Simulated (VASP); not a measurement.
Set up this calculation in VASP 6.6.1, as the native input.

```
Task                   : relaxation of cell and atoms
Functional             : PBE
Potentials or basis    : VASP PAW PBE potentials, release 64 (In_d, Ga_d, As)
Cutoff                 : 520 eV
k mesh                 : 4 × 4 × 2
Occupations            : gaussian, width 0.15 eV
Spin                   : no spin polarisation
Further INCAR settings : PREC = Normal; ALGO = Fast; EDIFF = 0.0001; IBRION = 2; EDIFFG = -0.08; NSW = 24; ISIF = 3
```

The structure of In2GaAs3 lies in POSCAR:

```
In2GaAs3
1.0
    3.7018414100      0.0000000000      0.0000000000
    0.0000000000      3.7018414100      0.0000000000
    0.0000000000      0.0000000000     10.6846885400
In Ga As
2 1 3
Direct
    0.0000000000      0.0000000000      0.9999432600
    0.5000000000      0.5000000000      0.5015775000
    0.5000000000      0.5000000000      0.1713354600
    0.0000000000      0.0000000000      0.6746923900
    0.0000000000      0.0000000000      0.3274696500
    0.5000000000      0.5000000000      0.8249817500
```

The cell was built by a generator and needn't be a form met in nature.

These files were run (other wordings do the same):

INCAR

```
PREC     = Normal         # precision mode
ENCUT    = 520            # plane-wave cutoff, eV
EDIFF    = 1E-4           # SCF threshold, eV
ISMEAR   = 0              # smearing method
SIGMA    = 0.15           # smearing width, eV
LREAL    = F              # projectors in reciprocal space
LASPH    = T              # aspherical terms in the spheres
NELM     = 60             # most SCF steps
ALGO     = Fast           # electronic algorithm
ISIF     = 3              # what is computed and relaxed
LWAVE    = F              # write WAVECAR
LCHARG   = F              # write CHGCAR
GGA      = PE             # functional
IBRION   = 2              # ionic algorithm
NSW      = 24             # ionic steps
EDIFFG   = -0.08          # ionic threshold
```

KPOINTS

```
Automatic mesh
0
Gamma
  4 4 2
```

Potentials or basis: VASP PAW PBE potentials, release 64 (In_d, Ga_d, As).

Run with:

```sh
$ cat potpaw_PBE.64/In_d/POTCAR potpaw_PBE.64/Ga_d/POTCAR potpaw_PBE.64/As/POTCAR > POTCAR
$ mpirun -np 1 vasp_std > vasp.out
```

It gave:

```yaml
Relaxed_volume: 23.28 Å³/atom
Relaxed_cell: a = 3.344 Å, b = 3.344 Å, c = 12.491 Å, α = 90.00°, β = 90.00°, γ = 90.00°
Space_group_after_relaxing_to_0.05_Å: P4mm (No. 99)
Energy_gained_by_relaxing: 146.4 meV/atom
Ionic_steps: 22
Pressure_after_relaxing: 0.1 GPa
Largest_force_after_relaxing: 0.080 eV/Å
```

Caveat: the k mesh is coarse (spacing up to 0.42 Å⁻¹), so the values aren't converged; the relaxation stopped at a loose force limit of 0.08 eV/Å, so its end isn't a converged minimum.

It took 3.2 min on 1 thread of Intel(R) Xeon(R) 6975P-C (Granite Rapids), with other jobs on the host, peak memory 0.22 GiB.

Follow-up:

The output of the VASP run above holds a warning:

```
Your highest band is occupied at some k-points! Unless you are
performing a calculation for an insulator or semiconductor, without
unoccupied bands, you have included TOO FEW BANDS!! Please increase
the parameter NBANDS in file INCAR to ensure that the highest band
is unoccupied at all k-points. It is always recommended to include
a few unoccupied bands to accelerate the convergence of
molecular-dynamics runs (even for insulators or semiconductors),
since the presence of unoccupied bands improves wavefunction
prediction and helps to suppress 'band-crossings'.
```

With 32 bands the highest one wasn't always empty. A run without an empty band can't tell whether further states should be occupied, and if they should, its results are off.

The run was repeated with this line in the INCAR, and nothing else changed:

```
NBANDS = 45
```

The warning no longer appears.

|  | first run | second run |
| --- | --- | --- |
| relaxed volume per atom (Å³) | 23.28 | 23.22 |
| relaxed length of the first cell vector (Å) | 3.344 | 3.344 |
| relaxed length of the third cell vector (Å) | 12.491 | 12.462 |

Here the values hardly move, which could only be known by checking.

Both runs used VASP 6.6.1, the later one in a build with local bug fixes. The second took 5.8 min on one core of an Intel Xeon 6975P-C, on a shared host.
